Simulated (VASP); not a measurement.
Crystal: B2Pb.

```
B Pb
1.0
     3.75884    0.00000    0.00000
     0.00000    3.75884    0.00000
     0.00000    0.00000    5.73524
B Pb
4 2
Direct
  0.00000 0.00000 0.00000
  0.50000 0.50000 0.00000
  0.00000 0.50000 0.27000
  0.50000 0.00000 0.73000
  0.00000 0.50000 0.70000
  0.50000 0.00000 0.30000
```

```yaml
Program: VASP 6.6.1
Task: relaxation of cell and atoms
Functional: PBE
Potentials_or_basis: VASP PAW PBE potentials, release 64 (B, Pb_d)
Cutoff: 500 eV
k_mesh: 4 × 4 × 4
Occupations: gaussian, width 0.1 eV
Spin: no spin polarisation
```

At the start: pressure 10.2 GPa; volume 13.51 Å³/atom.

Problem. Where does the relaxation end?

Solution. Over 26 steps the energy falls by 1283.3 meV/atom and the volume is 14.15 Å³/atom (+4.8 %); space group P4/nmm (No. 129, to 0.1 Å) before and after.

Step by step:
```tsv
step	energy change (eV)	largest force (eV/Å)	pressure (GPa)	volume (Å³)
1	0.0000	2.7091	10.17	81.03
2	-0.9746	2.4564	-3.33	91.50
3	-1.1142	2.2880	-7.65	96.50
4	-2.1175	2.4570	-8.62	94.32
5	-5.1911	1.4946	-6.08	87.69
6	-3.2500	1.8240	43.40	74.27
7	-3.9227	1.2561	29.95	77.33
8	-5.5559	0.9981	9.26	82.52
9	-5.7785	0.2002	0.02	85.11
10	-5.7892	0.4013	1.62	84.55
11	-6.1045	1.2940	5.68	85.37
12	-6.1079	1.7489	7.29	85.47
13	-6.4623	1.7062	0.76	91.74
14	-6.5656	1.4373	-3.55	97.79
15	-6.8254	1.2187	-3.44	96.36
16	-7.5202	0.3229	-5.27	91.26
17	-7.5825	0.9282	5.83	82.27
18	-7.6278	0.6514	1.03	85.67
19	-7.6806	0.2206	0.38	84.88
20	-7.6880	0.1860	0.00	84.43
21	-7.6948	0.1214	0.44	84.29
22	-7.6950	0.0650	0.79	84.18
23	-7.6955	0.0958	0.63	84.23
24	-7.6976	0.0758	-0.60	85.18
25	-7.6979	0.0610	-0.28	84.93
26	-7.6998	0.0140	-0.06	84.92
```

Final structure:
```yaml
crystal:
  lattice:
    - [3.07268, 0.00000, 0.00000]
    - [0.00000, 3.07268, 0.00000]
    - [0.00000, 0.00000, 8.99491]
  atoms:
    - { symbol: B, position: [0.00000, 0.00000, 0.00000] }
    - { symbol: B, position: [0.50000, 0.50000, 0.00000] }
    - { symbol: B, position: [0.00000, 0.50000, 0.10433] }
    - { symbol: B, position: [0.50000, 0.00000, 0.89567] }
    - { symbol: Pb, position: [0.00000, 0.50000, 0.67100] }
    - { symbol: Pb, position: [0.50000, 0.00000, 0.32900] }
```

Caveat: the k points lie up to 0.51 Å⁻¹ apart in the final cell; the highest band isn't always empty, so the run may have too few bands; a cell axis changed by over 15 % at a fixed basis, so the end point is rough.

Time and hardware: the PBE cell relaxation behind this (6 atoms in its input) needed 18 min of wall time on one MPI rank of Intel Xeon 8481C. Launch command: `mpirun -np 1 vasp_std > vasp.out`. The host was shared with other jobs.

Refining the calculation:

There is a warning in the output of the VASP run above:

```
Your highest band is occupied at some k-points! Unless you are
performing a calculation for an insulator or semiconductor, without
unoccupied bands, you have included TOO FEW BANDS!! Please increase
the parameter NBANDS in file INCAR to ensure that the highest band
is unoccupied at all k-points. It is always recommended to include
a few unoccupied bands to accelerate the convergence of
molecular-dynamics runs (even for insulators or semiconductors),
since the presence of unoccupied bands improves wavefunction
prediction and helps to suppress 'band-crossings'.
```

With 24 bands the highest one wasn't always empty. A run without an empty band can't tell whether further states should be occupied, and if they should, its results are off.

So the calculation was run again with this line in the INCAR, and nothing else changed:

```
NBANDS = 34
```

The warning no longer appears.

|  | first run | second run |
| --- | --- | --- |
| relaxed volume per atom (Å³) | 14.15 | 14.14 |
| relaxed length of the first cell vector (Å) | 3.073 | 3.072 |
| relaxed length of the third cell vector (Å) | 8.995 | 8.989 |

Here the values hardly move, which could only be known by checking.

Both runs used VASP 6.6.1, the later one in a build with local bug fixes. The second took 6.4 min on one core of an Intel Xeon 6975P-C, on a shared host.
